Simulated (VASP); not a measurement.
Write the native input for VASP 6.6.1 that does the following.

* Task: evGW0 quasiparticle levels
* Functional: PBE
* Potentials or basis: VASP PAW PBE potentials, release 64 (Ga_d_GW, N_GW)
* Cutoff: 500 eV
* k mesh: 6 × 6 × 6
* Occupations: gaussian, width 0.01 eV
* Spin: no spin polarisation
* Cutoff of the response function: 150
* Frequency points: 48
* Empty bands: 47
* GW scheme: evGW0
* GW iterations: 4
* Further INCAR settings: ALGO = EVGW0; EDIFF = 1e-08; NBANDS = 56

The system is GaN.

```
Ga N
1.0
     0.00000    2.13524    2.13524
     2.13524    0.00000    2.13524
     2.13524    2.13524    0.00000
Ga N
1 1
Direct
  0.00000 0.00000 0.00000
  0.50000 0.50000 0.50000
```

Measurements of this composition are mostly on another form, of space group No. 186.

The input as run:

POSCAR

```
GaN
1.0
    0.0000000000      2.1352350000      2.1352350000
    2.1352350000      0.0000000000      2.1352350000
    2.1352350000      2.1352350000      0.0000000000
Ga N
1 1
Direct
    0.0000000000      0.0000000000      0.0000000000
    0.5000000000      0.5000000000      0.5000000000
```

INCAR.step1

```
SYSTEM = GaN
PREC = Accurate
ENCUT = 500
EDIFF = 1E-8
ISMEAR = 0
SIGMA = 0.01
LREAL = .FALSE.
LASPH = .TRUE.
NELM = 100
ALGO = Normal
LWAVE = .TRUE.
LCHARG = .FALSE.
GGA = PE
```

INCAR.step2

```
SYSTEM = GaN
PREC = Accurate
ENCUT = 500
EDIFF = 1E-8
ISMEAR = 0
SIGMA = 0.01
LREAL = .FALSE.
LASPH = .TRUE.
NELM = 1
ALGO = Exact
LWAVE = .TRUE.
LCHARG = .FALSE.
GGA = PE
NBANDS = 56
LOPTICS = .TRUE.
ISTART = 1
```

INCAR.step3

```
SYSTEM = GaN
PREC = Accurate
ENCUT = 500
EDIFF = 1E-8
ISMEAR = 0
SIGMA = 0.01
LREAL = .FALSE.
LASPH = .TRUE.
ALGO = EVGW0
LWAVE = .FALSE.
LCHARG = .FALSE.
GGA = PE
NELMGW = 4
NBANDS = 56
ENCUTGW = 150
NOMEGA = 48
PRECFOCK = Fast
ISTART = 1
NBANDSGW = 17
```

KPOINTS

```
regular mesh
0
G
  6 6 6
  0 0 0
```

Potentials or basis: VASP PAW PBE potentials, release 64 (Ga_d_GW, N_GW).

The run is started by

```bash
$ cat potpaw_PBE.64/Ga_d_GW/POTCAR potpaw_PBE.64/N_GW/POTCAR > POTCAR
$ cp INCAR.step1 INCAR
$ mpirun -np 1 vasp_std > vasp.out
$ cp INCAR.step2 INCAR
$ mpirun -np 1 vasp_std > vasp.out
$ cp INCAR.step3 INCAR
$ mpirun -np 1 vasp_std > vasp.out
```

Results of the run:

| Property | Result |
| --- | --- |
| Band gap on the k mesh, mean-field level | 0.38 eV, indirect (least direct gap 2.36 eV) |
| Quasiparticle gap | 1.31 eV |
| Least direct quasiparticle gap | 3.47 eV |

Caveat: the k mesh is coarse (spacing up to 0.42 Å⁻¹), so the values aren't converged; screening cutoff and mesh are small and nothing is extrapolated, so the quasiparticle values aren't converged.

It took 8.2 min on 1 thread of Intel(R) Xeon(R) 6975P-C (Granite Rapids), on a shared host, peak memory 0.3 GiB.

Refining the calculation:

The output of the VASP run above holds a warning:

```
Automatic setting of frequency mesh for GW failed. Frequency mesh
properly not suitable for determining QP energies. Consider
increasing number of kpoints.
```

The frequency grid, with NOMEGA = 48 and OMEGAMAX left to VASP, is too coarse for a Kohn–Sham gap of 0.38 eV. The warning speaks of k-points, but it appears when OMEGAMAX/NOMEGA is more than about half the Kohn–Sham gap, and a denser frequency grid ends it on the same k mesh.

The run was repeated with these lines in the INCAR, all else as before:

```
NOMEGA = 176
OMEGAMAX = 30
```

The warning no longer appears. A third run, with NOMEGA = 272, tests whether that is enough.

|  | first run | second run | third run |
| --- | --- | --- | --- |
| quasiparticle gap (eV) | 1.31 | 1.33 | 1.32 |
| least direct quasiparticle gap (eV) | 3.47 | 3.44 | 3.43 |

Here the coarse grid did little harm: the three values of the gap lie within 0.02 eV, and those of the direct gap within 0.04 eV. That could only be known by checking. The k mesh, the bands and the response cutoff are unchanged, so this says nothing about their convergence.

All runs used VASP 6.6.1, the later ones in a build with local bug fixes that don't change this comparison. The second took 23 min on one core of an Intel Xeon Platinum 8375C, on a shared host.
